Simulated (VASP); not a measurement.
Runs of VASP 6.6.1 on Si3Ge. Symmetry: P6/mmm, No. 191, hexagonal system. Conventional cell: a = 2.715 Å, b = 2.715 Å, c = 10.111 Å, α = 90.00°, β = 90.00°, γ = 120.00°. Around Si (site symmetry 6/mmm) lie 8 Si at 2.46 to 2.72 Å. Around Si (site symmetry 6mm) lie 7 Si at 2.46 to 2.72 Å and 1 Ge at 2.59 Å. Ge (site symmetry 6/mmm) is surrounded by 2 Si at 2.59 Å and 6 Ge at 2.71 to 2.72 Å. The cell was built by a generator and needn't be a form met in nature.

| share of exact exchange | pressure (GPa) | largest force (eV/Å) |
| --- | --- | --- |
| 0.25 | -4.5 | 0.38 |
| 0.1 | (a) | (b) |
| 0.3 | (c) | 0.39 |
| 0.2 | -3.7 | 0.37 |
| 0.15 | -2.7 | 0.31 |
| 0.05 | -0.9 | (d) |

Alike in all rows: task single point; level PBE0(alpha); potentials or basis VASP PAW PBE potentials, release 64 (Si, Ge_d); no spin polarisation; cell as given; k mesh 6 × 6 × 2; cutoff (eV) 520; smearing fermi-dirac 0.05 eV; the mesh is coarse, so values aren't converged.

Q: Fill in the values left out.

A: (a) -1.6; (b) 0.23; (c) -5.2; (d) 0.22.

Caveats: all runs use coarse meshes; the PAW data sets were made with another functional, which shifts forces and pressure a little.

Cost: 6 timed runs behind this (PBE0(alpha) single point; inputs of 4 atoms) took 14 to 30 min of wall time each (median 19 min), on one MPI rank of Intel Xeon Platinum 8259CL (Skylake/Cascade Lake). Launch command: `mpirun -np 1 vasp_std > vasp.out`. The hosts were shared, so the times are rough.

A second look at the settings:

There is a warning in the output of the VASP runs behind these results:

```
Your highest band is occupied at some k-points! Unless you are
performing a calculation for an insulator or semiconductor, without
unoccupied bands, you have included TOO FEW BANDS!! Please increase
the parameter NBANDS in file INCAR to ensure that the highest band
is unoccupied at all k-points. It is always recommended to include
a few unoccupied bands to accelerate the convergence of
molecular-dynamics runs (even for insulators or semiconductors),
since the presence of unoccupied bands improves wavefunction
prediction and helps to suppress 'band-crossings'.
```

With so few bands the highest one wasn't always empty. A run without an empty band can't tell whether further states should be occupied, and if they should, its results are off.

The runs in the next table were repeated with the change shown and all else as before. The warning no longer appears.

| run | change | quantity | first run | second run |
| --- | --- | --- | --- | --- |
| Si3Ge, PBE0(alpha), 6×6×2 mesh, AEXX 0.3 | NBANDS default → 24 | pressure (GPa) | -5.22 | -2.65 |
| Si3Ge, PBE0(alpha), 6×6×2 mesh, AEXX 0.25 | NBANDS default → 24 | largest force on an atom (eV/Å) | 0.385 | 0.004 |
| Si3Ge, PBE0(alpha), 6×6×2 mesh, AEXX 0.2 | NBANDS default → 24 | pressure (GPa) | -3.72 | -1.93 |
| Si3Ge, PBE0(alpha), 6×6×2 mesh, AEXX 0.15 | NBANDS default → 24 | pressure (GPa) | -2.71 | -1.11 |
| Si3Ge, PBE0(alpha), 6×6×2 mesh, AEXX 0.1 | NBANDS default → 24 | pressure (GPa) | -1.61 | -0.42 |
| Si3Ge, PBE0(alpha), 6×6×2 mesh, AEXX 0.05 | NBANDS default → 24 | largest force on an atom (eV/Å) | 0.221 | 0.191 |

As far as this setting goes, the second runs' values are the better ones. The other settings and the input cells are as before, and weren't tested. What the text above works out from the first values needs another look.

All runs used VASP 6.6.1, the later ones in a build with local bug fixes that don't change this comparison. The second runs took 12 min to 23 min each on one core of an Intel Xeon, on a shared host.
